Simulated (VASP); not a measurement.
# Na2S: vacancies and antisites compared, part 3 of 14

Aim: formation energies of the vacancies and antisites of Na2S, in the two limits of its composition. The start is a cell from a database of measured crystal structures.

VASP 6.6.1, plane waves and PAW; the level of theory is named at each step.

So far. Step 2 (The host at zero pressure): The start already met the threshold, so nothing moved. The relaxed cell has a = 6.547 Å (conventional setting).

The database entry behind the starting cell differs from later determinations by our own check (about 0.15 % long), so it need not match the best structure at ambient conditions.

### Step 3. Screening in the host (continued)

Level of this step: PBE; plane waves and PAW (S, Na) (VASP).

OUTCAR, selected parts (step 3):

```text
The static configuration has the point symmetry O_h .

 Found     16 irreducible k-points:

   k-points           NKPTS =     16   k-points in BZ     NKDIM =     16   number of bands    NBANDS=     10

   ENCUT  =  300.0 eV  22.05 Ry    4.70 a.u.   6.54  6.54  6.54*2*pi/ulx,y,z

   NELECT =       8.0000    total number of electrons

  Total       -0.1006782     -0.1006782     -0.1006782      0.0000000     -0.0000000     -0.0000000
  in kB       -2.2992120     -2.2992120     -2.2992120      0.0000000     -0.0000000     -0.0000000
  external PRESSURE =      -2.2992120 kB  Pullay stress =       0.0000000 kB

  energy-cutoff  :      300.00
  volume of cell :       70.16
      direct lattice vectors                 reciprocal lattice vectors
     0.000000000  3.273500000  3.273500000    -0.152741714  0.152741714  0.152741714
     3.273500000  0.000000000  3.273500000     0.152741714 -0.152741714  0.152741714
     3.273500000  3.273500000  0.000000000     0.152741714  0.152741714 -0.152741714

 POSITION                                       TOTAL-FORCE (eV/Angst)
 -----------------------------------------------------------------------------------
      0.00000      0.00000      0.00000         0.000000      0.000000      0.000000
      4.91025      4.91025      4.91025        -0.000000     -0.000000     -0.000000
      1.63675      1.63675      1.63675         0.000000      0.000000      0.000000
 -----------------------------------------------------------------------------------
    total drift:                               -0.000000     -0.000000      0.000000

 MACROSCOPIC STATIC DIELECTRIC TENSOR (including local field effects in DFT)
 ------------------------------------------------------
           3.418627    -0.000000     0.000000
          -0.000000     3.418627     0.000000
           0.000000     0.000000     3.418627
 ------------------------------------------------------

 PIEZOELECTRIC TENSOR (including local field effects)  for field in x, y, z        (C/m^2)
          XX          YY          ZZ          XY          YZ          ZX
  --------------------------------------------------------------------------------
  x     0.00000     0.00000     0.00000     0.00000     0.00000     0.00000
  y     0.00000     0.00000     0.00000     0.00000     0.00000     0.00000
  z     0.00000     0.00000     0.00000     0.00000     0.00000     0.00000

 BORN EFFECTIVE CHARGES (including local field effects) (in |e|, cummulative output)
 ---------------------------------------------------------------------------------
 ion    1
    1    -1.90957    -0.00000     0.00000
    2    -0.00000    -1.90957     0.00000
    3     0.00000     0.00000    -1.90957
 ion    2
    1     0.95479    -0.00000     0.00000
    2    -0.00000     0.95479     0.00000
    3    -0.00000    -0.00000     0.95479
 ion    3
    1     0.95479     0.00000     0.00000
    2    -0.00000     0.95479    -0.00000
    3    -0.00000     0.00000     0.95479

 Eigenvectors and eigenvalues of the dynamical matrix
 ----------------------------------------------------

   1 f  =    5.945507 THz    37.356724 2PiTHz  198.320776 cm-1    24.588631 meV
             X         Y         Z           dx          dy          dz
      0.000000  0.000000  0.000000    -0.667994    0.364759    0.097534
      4.910250  4.910250  4.910250     0.394748   -0.215552   -0.057637
      1.636750  1.636750  1.636750     0.394748   -0.215552   -0.057637

   2 f  =    5.945507 THz    37.356724 2PiTHz  198.320776 cm-1    24.588631 meV
             X         Y         Z           dx          dy          dz
      0.000000  0.000000  0.000000    -0.112642   -0.003333   -0.758999
      4.910250  4.910250  4.910250     0.066565    0.001969    0.448527
      1.636750  1.636750  1.636750     0.066565    0.001969    0.448527

   3 f  =    5.945507 THz    37.356724 2PiTHz  198.320776 cm-1    24.588631 meV
             X         Y         Z           dx          dy          dz
      0.000000  0.000000  0.000000    -0.360380   -0.675069    0.056447
      4.910250  4.910250  4.910250     0.212965    0.398929   -0.033357
      1.636750  1.636750  1.636750     0.212965    0.398929   -0.033357

   4 f  =    5.549956 THz    34.871401 2PiTHz  185.126602 cm-1    22.952763 meV
             X         Y         Z           dx          dy          dz
      0.000000  0.000000  0.000000    -0.000000    0.000000   -0.000000
      4.910250  4.910250  4.910250     0.695760   -0.126165   -0.000040
      1.636750  1.636750  1.636750    -0.695760    0.126165    0.000040

   5 f  =    5.549956 THz    34.871401 2PiTHz  185.126602 cm-1    22.952763 meV
             X         Y         Z           dx          dy          dz
      0.000000  0.000000  0.000000    -0.000000   -0.000000    0.000000
      4.910250  4.910250  4.910250    -0.000114   -0.000405   -0.707107
      1.636750  1.636750  1.636750     0.000114    0.000405    0.707107

   6 f  =    5.549956 THz    34.871401 2PiTHz  185.126602 cm-1    22.952763 meV
             X         Y         Z           dx          dy          dz
      0.000000  0.000000  0.000000    -0.000000   -0.000000   -0.000000
      4.910250  4.910250  4.910250     0.126165    0.695760   -0.000418
      1.636750  1.636750  1.636750    -0.126165   -0.695760    0.000418

   7 f/i=    0.002183 THz     0.013719 2PiTHz    0.072832 cm-1     0.009030 meV
             X         Y         Z           dx          dy          dz
      0.000000  0.000000  0.000000     0.044292   -0.393513   -0.504388
      4.910250  4.910250  4.910250     0.037476   -0.332953   -0.426764
      1.636750  1.636750  1.636750     0.037476   -0.332953   -0.426764

   8 f/i=    0.002183 THz     0.013719 2PiTHz    0.072832 cm-1     0.009030 meV
             X         Y         Z           dx          dy          dz
      0.000000  0.000000  0.000000     0.141300   -0.487091    0.392427
      4.910250  4.910250  4.910250     0.119554   -0.412129    0.332033
      1.636750  1.636750  1.636750     0.119554   -0.412129    0.332033

   9 f/i=    0.002183 THz     0.013719 2PiTHz    0.072832 cm-1     0.009030 meV
             X         Y         Z           dx          dy          dz
      0.000000  0.000000  0.000000    -0.623934   -0.138245    0.053065
      4.910250  4.910250  4.910250    -0.527912   -0.116969    0.044899
      1.636750  1.636750  1.636750    -0.527912   -0.116969    0.044899

 MACROSCOPIC STATIC DIELECTRIC TENSOR IONIC CONTRIBUTION
 ------------------------------------------------------
           3.442555     0.000000     0.000000
           0.000000     3.442555    -0.000000
           0.000000    -0.000000     3.442555
 ------------------------------------------------------

 ELASTIC MODULI CONTR FROM IONIC RELAXATION (kBar)
 Direction    XX          YY          ZZ          XY          YZ          ZX
 --------------------------------------------------------------------------------
 XX          -0.0000      0.0000      0.0000     -0.0000      0.0000     -0.0000
 YY           0.0000     -0.0000      0.0000     -0.0000     -0.0000      0.0000
 ZZ           0.0000     -0.0000     -0.0000      0.0000     -0.0000      0.0000
 XY          -0.0000      0.0000      0.0000    -19.9235      0.0000     -0.0000
 YZ           0.0000     -0.0000     -0.0000      0.0000    -19.9235      0.0000
 ZX          -0.0000      0.0000     -0.0000      0.0000      0.0000    -19.9235
 --------------------------------------------------------------------------------

 PIEZOELECTRIC TENSOR IONIC CONTR  for field in x, y, z        (C/m^2)
          XX          YY          ZZ          XY          YZ          ZX
  --------------------------------------------------------------------------------
  x    -0.00000    -0.00000    -0.00000     0.00000     0.00000     0.00000
  y    -0.00000    -0.00000    -0.00000     0.00000     0.00000     0.00000
  z    -0.00000    -0.00000     0.00000    -0.00000     0.00000     0.00000

[... 4 parts as in an earlier step ...]

[... 2 further parts left out ...]
```

Energies printed during the response cycles are not total energies of the cell. The dielectric response converges more slowly with the mesh than energies do, so tensor and charges may still move on a finer one.

This step gave:

```yaml
pressure_of_the_cell: -0.2299 GPa
largest_force_of_the_cell: 0 eV/Å
fermi_energy: 0.7099 eV
gap_on_the_k_mesh: 2.468 eV
least_direct_gap_on_the_k_mesh: 2.468 eV
```

Electronic dielectric tensor with local fields:

```
3.42 0.00 0.00
0.00 3.42 0.00
0.00 0.00 3.42
```

Ionic part of the static dielectric tensor:

```
3.44 0.00 0.00
0.00 3.44 0.00
0.00 0.00 3.44
```

Born effective charge (e), principal values of the symmetric part by kind of site:

```csv
atom,atoms with these values,low,middle,high,mean
S1,1,-1.91,-1.91,-1.91,-1.91
Na2,2,0.95,0.95,0.95,0.95
```

In full for Na2:

```
0.95 0.00 0.00
0.00 0.95 0.00
0.00 0.00 0.95
```

Infrared lines, with heights relative to the strongest:

```csv
position (cm⁻¹),lines merged,"squared mode dipole, relative"
185,3,0.0
198,3,100
```

The electrons screen with a mean of 3.42 and the ions add 3.44; the sum enters the correction.

Wall times in the study that this comes from, which may hold more runs than are used here (VASP), all on 8 MPI ranks of AMD EPYC 7R43 (Zen 3), shared host:

| run | level | formula | atoms | charge | k-mesh | cutoff | runs | wall time |
| --- | --- | --- | --- | --- | --- | --- | --- | --- |
| cell relaxation | PBE | Na2S; Na | 1 to 3 | 0 | 5×5×5 to 9×9×9 | 300 eV to 350 eV | 2 | 1.8 to 3.6 s each |
| DFPT phonons and dielectric response | PBE | Na2S | 3 | 0 | 6×6×6 | 300 eV | 1 | 41 s |
| SCF or partial density | PBE | Na2S; Na24S11; Na23S13 | 35 to 36 | -1 to +2 | 2×2×1 | 300 eV | 4 | 3.8 to 13 s each |
| relaxation of atoms | PBE | various | 8 to 36 | -1 to +2 | 1×1×1 to 2×2×1 | 300 eV | 5 | 13 s to 4.6 min each |
| relaxation of atoms | PBE, spin-polarised | various | 35 to 36 | 0 to +2 | 2×2×1 | 300 eV | 5 | 2.5 to 3.5 min each |
| partial density | PBE, spin-polarised | Na24S11; Na25S11; Na23S13 | 35 to 36 | 0 to +2 | 2×2×1 | 300 eV | 4 | 6.8 to 7.4 s each |

(Continued in part 4 of 14.)

[Lines on the potential files, build, host, timing and source positions are cut from VASP's logs without a mark.]

[Logs are printed without paths, hosts, clocks, repeated set-up lines and the standing remarks that a program may print on its own settings, such as how far it seeks lower states.]

[Hosts, paths, dates, database ids (printed as entryN), source tags and the programs' standing remarks are cut or masked in the printed files.]

[In band tables of VASP the shares of atoms and orbitals are scaled to a sum of 1 inside the atoms' spheres.]

[Runs that stopped without an error message from VASP are left out.]
